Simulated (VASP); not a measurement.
# Si3Ge (P1) in VASP: relaxation of cell and atoms with PBE

Aim: the relaxation of cell and atoms of Si3Ge with PBE.

Program: VASP 6.6.1. These are calculated values, not measurements. Logs are shortened: lines on timing, memory, paths and dates and some standing lists are left out, and cuts for length are marked.

### 1 The structure

The typed cell holds 8 atoms: a = 6.765 Å, b = 7.001 Å, c = 6.774 Å, α = 132.79°, β = 131.48°, γ = 69.86°.

The cell was built by a generator and needn't be a form met in nature.

### 2 Relaxation of cell and atoms, PBE

Input file INCAR:

```
SYSTEM = Si3Ge
  PREC = Normal
  ENCUT = 520
  EDIFF = 1E-5
  ISMEAR = 0
  SIGMA = 0.15
  LREAL = Auto
  LASPH = .True.
  NELM = 80
  ALGO = Fast
  ISIF = 3
  LWAVE = .False.
  LCHARG = .False.
  GGA = PE
  IBRION = 2
  NSW = 110
  EDIFFG = -0.03
  ISYM = 0
  KPAR = 8
```

Input file KPOINTS:

```
regular mesh
0
Gamma
  6 6 6
  0 0 0
```

Input file POSCAR:

```
Si3Ge
1.0
   -2.6524985600      2.7767879100      5.5696708300
    2.8994195800     -2.8197453100      5.7146273400
    2.6191198200      2.7863665700     -5.5911520900
Si Ge
6 2
Direct
    0.4981872800      0.5000911400      0.0067348000
    0.6446185900      0.6406751800      0.5312244000
    0.1183558000      0.1197039900      0.5088779800
    0.2598961300      0.7798511900      0.5158972200
    0.8865003600      0.3816609900      0.9885231700
    0.3830071500      0.8872826100      0.0106820100
    0.9924282800      0.0082617400      0.9955317700
    0.7274722400      0.2423477200      0.4766278300
```

Potentials or basis: VASP PAW PBE potentials, release 64 (Si, Ge_d).

Command:

```bash
cat potpaw_PBE.64/Si/POTCAR potpaw_PBE.64/Ge_d/POTCAR > POTCAR
mpirun -np 8 vasp_std > vasp.out
```

OUTCAR:

```text
SYSTEM = Si3Ge
   PREC = Normal
   ENCUT = 520
   EDIFF = 1E-5
   ISMEAR = 0
   LREAL = Auto
   LASPH = .True.
   NELM = 80
   ISIF = 3
   GGA = PE
   IBRION = 2
   NSW = 110
   EDIFFG = -0.03
   ISYM = 0

 ion  position               nearest neighbor table
   1  0.498  0.500  0.007-   2 2.41   3 2.47   5 2.53   6 2.54
   2  0.645  0.641  0.531-   7 2.33   4 2.40   1 2.41   8 2.45
   3  0.118  0.120  0.509-   4 2.26   8 2.39   1 2.47   7 2.50
   4  0.260  0.780  0.516-   3 2.26   2 2.40   6 2.41   5 2.51
   5  0.887  0.382  0.989-   8 2.31   7 2.49   4 2.51   1 2.53
   6  0.383  0.887  0.011-   8 2.27   4 2.41   7 2.43   1 2.54
   7  0.992  0.008  0.996-   2 2.33   6 2.43   5 2.49   3 2.50
   8  0.727  0.242  0.477-   6 2.27   5 2.31   3 2.39   2 2.45

IMPORTANT INFORMATION: All symmetrisations will be switched off!
NOSYMM: (Re-)initialisation of all symmetry stuff for point group C_1.

----------------------------------------------------------------------------------------

                                     Primitive cell

  volume of cell :     173.1233

  direct lattice vectors                    reciprocal lattice vectors
    -2.652498560  2.776787910  5.569670830    -0.000909304  0.180093587  0.089324198
     2.899419580 -2.819745310  5.714627340     0.179320719  0.001402975  0.084700191
     2.619119820  2.786366570 -5.591152090     0.182375035  0.180835624 -0.003302288

  length of vectors
     6.765170572  7.001040148  6.773817903     0.201030692  0.198322997  0.256852256

  position of ions in fractional coordinates (direct lattice)
     0.498187280  0.500091140  0.006734800
     0.644618590  0.640675180  0.531224400
     0.118355800  0.119703990  0.508877980
     0.259896130  0.779851190  0.515897220
     0.886500360  0.381660990  0.988523170
     0.383007150  0.887282610  0.010682010
     0.992428280  0.008261740  0.995531770
     0.727472240  0.242347720  0.476627830

  ion indices of the primitive-cell ions
   primitive index   ion index
                 1           1
                 2           2
                 3           3
                 4           4
                 5           5
                 6           6
                 7           7
                 8           8

----------------------------------------------------------------------------------------

 KPOINTS: regular mesh

Automatic generation of k-mesh.
 Grid dimensions read from file:
 generate k-points for:    6    6    6

 Generating k-lattice:

  Cartesian coordinates                     Fractional coordinates (reciprocal lattice)
    -0.000151551  0.030015598  0.014887366     0.166666667  0.000000000  0.000000000
     0.029886786  0.000233829  0.014116699     0.000000000  0.166666667 -0.000000000
     0.030395839  0.030139271 -0.000550381    -0.000000000 -0.000000000  0.166666667

  Length of vectors
     0.033505115  0.033053833  0.042808709

  Shift w.r.t. Gamma in fractional coordinates (k-lattice)
     0.000000000  0.000000000  0.000000000

 Subroutine IBZKPT returns following result:
 ===========================================

 Found    112 irreducible k-points:

 Following reciprocal coordinates:
            Coordinates               Weight
  0.000000  0.000000  0.000000      1.000000
  0.166667  0.000000  0.000000      2.000000
  0.333333  0.000000  0.000000      2.000000
  0.500000  0.000000  0.000000      1.000000
 -0.000000  0.166667  0.000000      2.000000
  0.166667  0.166667  0.000000      2.000000
[... 16 lines left out ...]
  0.333333 -0.000000  0.166667      2.000000
  0.500000  0.000000  0.166667      2.000000
 [... further k-points ...]
   k-points           NKPTS =    112   k-points in BZ     NKDIM =    112   number of bands    NBANDS=     31
   number of dos      NEDOS =    301   number of ions     NIONS =      8
   total plane-waves  NPLWV =  64000
   dimension x,y,z NGX =    40 NGY =   40 NGZ =   40
   dimension x,y,z NGXF=    80 NGYF=   80 NGZF=   80
   ions per type =               6   2
   NGX,Y,Z   is equivalent  to a cutoff of   9.83,  9.50,  9.82 a.u.
   NGXF,Y,Z  is equivalent  to a cutoff of  19.66, 19.00, 19.63 a.u.
 SYSTEM =  Si3Ge
   PREC   = normal    normal or accurate (medium, high low for compatibility)
   ISTART =      0    job   : 0-new  1-cont  2-samecut
   ICHARG =      2    charge: 1-file 2-atom 10-const
   ISPIN  =      1    spin polarized calculation?
   LNONCOLLINEAR =      F non collinear calculations
   LSORBIT =      F    spin-orbit coupling
   LASPH  =      T    aspherical Exc in radial PAW
   ENCUT  =  520.0 eV  38.22 Ry    6.18 a.u.  12.58 13.02 12.59*2*pi/ulx,y,z
   NELM   =     80;   NELMIN=  2; NELMDL= -5     # of ELM steps
   EDIFF  = 0.1E-04   stopping-criterion for ELM
   LREAL  =      T    real-space projection
   EDIFFG = -.3E-01   stopping-criterion for IOM
   NSW    =    110    number of steps for IOM
   IBRION =      2    ionic relax: 0-MD 1-quasi-New 2-CG
   NFREE  =      1    steps in history (QN), initial steepest desc. (CG)
   ISIF   =      3    stress and relaxation
   ISYM   =      0    0-nonsym 1-usesym 2-fastsym
   POTIM  = 0.5000    time-step for ionic-motion
   TEBEG  =    0.0;   TEEND  =   0.0 temperature during run
   PSTRESS=    0.0 pullay stress
   NELECT =      52.0000    total number of electrons
   NUPDOWN=      -1.0000    fix difference up-down
   EMIN   =  10.00;   EMAX   =-10.00  energy-range for DOS
   EFERMI =   0.00;   METHOD = LEGACY
   ISMEAR =     0;   SIGMA  =   0.15  broadening in eV -4-tet -1-fermi 0-gaus
   EFERMI_NEDOS =   21; number of points for ismear=-14 and -15
   IALGO  =     68    algorithm
   IMIX   =      4    mixing-type and parameters
     AMIX     =   0.40;   BMIX     =  1.00
     AMIX_MAG =   1.60;   BMIX_MAG =  1.00
  volume/ion in A,a.u.               =      21.64       146.04
  Fermi-wavevector in a.u.,A,eV,Ry     =   1.096371  2.071840 16.354597  1.202029
  Thomas-Fermi vector in A             =   2.232712
   LORBIT       =      0    0 simple, 1 ext, 2 COOP (PROOUT), +10 PAW based schemes
   GGA     = PE    functional components
   LHFCALC =     F    Hartree Fock is set to
   AEXX    =    0.0000 exact exchange contribution
   IVDW    =     0    specifies the selected vdW correction
   LEPSILON=     F    determine dielectric tensor
   LRPA    =     F    only Hartree local field effects (RPA)
 conjugate gradient relaxation of ions
 non-spin polarized calculation
 RMM-DIIS sequential band-by-band and
 Gauss-broadening in eV      SIGMA  =   0.15
  energy-cutoff  :      520.00
  volume of cell :      173.12
 maximum number of plane-waves:      4679
   NGX = 25   NGY = 25   NGZ = 25

--------------------------------------- Ionic step        1  -------------------------------------------

 number of electron      52.0000001 magnetization

 Free energy of the ion-electron system (eV)
  ---------------------------------------------------
  ext. energy  EPLUGINS =         0.00000000
  ---------------------------------------------------
  free energy    TOTEN  =       -40.65135214 eV

  energy without entropy =      -40.64946050  energy(sigma->0) =      -40.65040632

------------------------ aborting loop because EDIFF is reached ----------------------------------------

  FORCE on cell =-STRESS in cart. coord.  units (eV):
  Direction    XX          YY          ZZ          XY          YZ          ZX
  --------------------------------------------------------------------------------------
  -------------------------------------------------------------------------------------
  Total       -0.5589769     -1.3482855     -3.1945348      1.7083010      0.7030410     -1.2852051
  in kB       -5.1730782    -12.4777713    -29.5639717     15.8095512      6.5063258    -11.8939903
  external PRESSURE =     -15.7382737 kB  Pullay stress =       0.0000000 kB
[... 107 lines left out ...]
  FREE ENERGIE OF THE ION-ELECTRON SYSTEM (eV)
  ---------------------------------------------------
  free  energy   TOTEN  =       -41.3373402351 eV

  energy  without entropy=      -41.3371538241  energy(sigma->0) =      -41.33724703

[... ionic steps 4 to 13 ...]

--------------------------------------- Ionic step       14  -------------------------------------------

 number of electron      51.9999980 magnetization

------------------------ aborting loop because EDIFF is reached ----------------------------------------

  FORCE on cell =-STRESS in cart. coord.  units (eV):
  Direction    XX          YY          ZZ          XY          YZ          ZX
  --------------------------------------------------------------------------------------
  -------------------------------------------------------------------------------------
  Total       -0.0753108     -0.0683892     -0.1065694     -0.1578535     -0.0616102     -0.0770491
  in kB       -0.7122950     -0.6468295     -1.0079410     -1.4929894     -0.5827134     -0.7287362
  external PRESSURE =      -0.7890218 kB  Pullay stress =       0.0000000 kB
[... 69 lines left out ...]
  energy  without entropy=      -41.4878916910  energy(sigma->0) =      -41.48791602

--------------------------------------- Ionic step       16  -------------------------------------------

 number of electron      51.9999982 magnetization

 Free energy of the ion-electron system (eV)
  ---------------------------------------------------
  ext. energy  EPLUGINS =         0.00000000
  ---------------------------------------------------
  free energy    TOTEN  =       -41.48799859 eV

  energy without entropy =      -41.48795056  energy(sigma->0) =      -41.48797458

 E-fermi :   5.6607     XC(G=0):  -9.4623

 val. band max:        5.3677133239   @ k =   0.0000   0.0000   0.0000
 cond. band min:       5.9534082207   @ k =  -0.1667  -0.1667   0.1667
 fundamental gap:      0.5856948968
 Fermi energy:         5.6607226372

 k-point     1 :       0.0000    0.0000    0.0000
  band No.  band energies     occupation
      1     -18.8534      2.00000
      2     -18.8533      2.00000
      3     -18.8519      2.00000
      4     -18.8486      2.00000
      5     -18.8466      2.00000
      6     -18.8465      2.00000
[... 805 lines left out ...]
     30       7.5021      0.00000
     31       8.5506      0.00000

 [... further k-points ...]

------------------------ aborting loop because EDIFF is reached ----------------------------------------

  FORCE on cell =-STRESS in cart. coord.  units (eV):
  Direction    XX          YY          ZZ          XY          YZ          ZX
  --------------------------------------------------------------------------------------
  -------------------------------------------------------------------------------------
  Total       -0.0038058     -0.0160819     -0.0316944      0.0199553      0.0029021      0.0091062
  in kB       -0.0360495     -0.1523303     -0.3002156      0.1890204      0.0274893      0.0862560
  external PRESSURE =      -0.1628651 kB  Pullay stress =       0.0000000 kB
[... 23 lines left out ...]
  FREE ENERGIE OF THE ION-ELECTRON SYSTEM (eV)
  ---------------------------------------------------
  free  energy   TOTEN  =       -41.4879985949 eV

  energy  without entropy=      -41.4879505599  energy(sigma->0) =      -41.48797458

 reached required accuracy - stopping structural energy minimisation
```

Wall time 11 min (8 MPI ranks of Intel Xeon Platinum 8488C (Sapphire Rapids), shared host); peak memory 0.53 GiB.

Results:

- Free energy: -41.4880 eV
- Relaxed volume: 21.14 Å³/atom
- Relaxed cell: a = 6.773 Å, b = 6.775 Å, c = 6.773 Å, α = 131.83°, β = 131.80°, γ = 70.53°
- Space group after relaxing (to 0.05 Å): I-42d (No. 122)
- Energy gained by relaxing: 104.6 meV/atom
- Ionic steps: 16
- Pressure after relaxing: 0.0 GPa
- Largest force after relaxing: 0.030 eV/Å
- Band gap on the k mesh: 0.59 eV, indirect (least direct gap 0.67 eV)

Forces on the atoms (eV/Å):
```
Si  -0.013  0.000 -0.006
Si  -0.012 -0.015  0.005
Si  -0.017 -0.008 -0.008
Si   0.017  0.023  0.008
Si   0.015  0.011  0.013
Si   0.014 -0.007 -0.001
Ge  -0.016 -0.023  0.008
Ge   0.012  0.019 -0.018
```

The path:
```
step  energy change (eV)  largest force (eV/Å)  pressure (GPa)  volume (Å³)
   1              0.0000                2.2022           -1.57       173.12
   2             -0.6810                0.8743            0.74       167.81
   3             -0.6860                0.8727            0.87       167.28
   4             -0.7889                0.4534            0.16       168.98
   5             -0.7934                0.4233            0.22       168.70
   6             -0.8192                0.2213           -0.15       169.65
   7             -0.8201                0.2344           -0.40       169.86
   8             -0.8274                0.1350            0.20       168.81
   9             -0.8279                0.1345            0.36       168.50
  10             -0.8336                0.0987            0.26       169.11
  11             -0.8344                0.1143           -0.05       169.58
  12             -0.8345                0.1157           -0.10       169.50
  13             -0.8361                0.0699           -0.13       169.39
  14             -0.8361                0.0603           -0.08       169.40
  15             -0.8366                0.0342            0.21       169.05
  16             -0.8366                0.0297           -0.02       169.15
```

Final structure:
```yaml
crystal:
  lattice:
    - [-2.76358, 2.76655, 5.53045]
    - [2.76583, -2.76587, 5.53123]
    - [2.76273, 2.76513, -5.53118]
  atoms:
    - { symbol: Si, position: [0.50218, 0.50839, 0.00581] }
    - { symbol: Si, position: [0.61855, 0.63340, 0.49746] }
    - { symbol: Si, position: [0.13522, 0.13352, 0.51422] }
    - { symbol: Si, position: [0.24999, 0.75673, 0.50235] }
    - { symbol: Si, position: [0.87559, 0.38930, 0.01071] }
    - { symbol: Si, position: [0.37604, 0.87363, 0.99483] }
    - { symbol: Ge, position: [0.00239, 0.00777, 0.00595] }
    - { symbol: Ge, position: [0.75052, 0.25714, 0.50277] }
```

A closer look at the VASP input:

There is a warning in the output of the VASP run above:

```
You have a (more or less) 'small supercell' and for smaller cells
it is recommended to use the reciprocal-space projection scheme!
The real-space optimization is not efficient for small cells and it
is also less accurate ...
Therefore, set LREAL=.FALSE. in the INCAR file.
```

LREAL = Auto evaluates the projectors on a real-space grid. That approximation is meant to save time in large cells, and LREAL = .FALSE. avoids its error.

So the calculation was run again with this line in the INCAR, and nothing else changed:

```
LREAL = .FALSE.
```

The warning no longer appears.

|  | first run | second run |
| --- | --- | --- |
| energy per atom, σ → 0 (eV) | -5.1860 | -5.1857 |
| relaxed volume per atom (Å³) | 21.14 | 21.12 |
| relaxed length of the first cell vector (Å) | 6.773 | 6.770 |
| relaxed length of the second cell vector (Å) | 6.775 | 6.772 |
| relaxed length of the third cell vector (Å) | 6.773 | 6.769 |
| gap on the k mesh (eV) | 0.59 | 0.58 |

Here the values hardly move, which could only be known by checking.

Both runs used VASP 6.6.1, the later one in a build with local bug fixes. The second took 60 min on one core of an Intel Xeon Platinum 8375C, on a shared host.
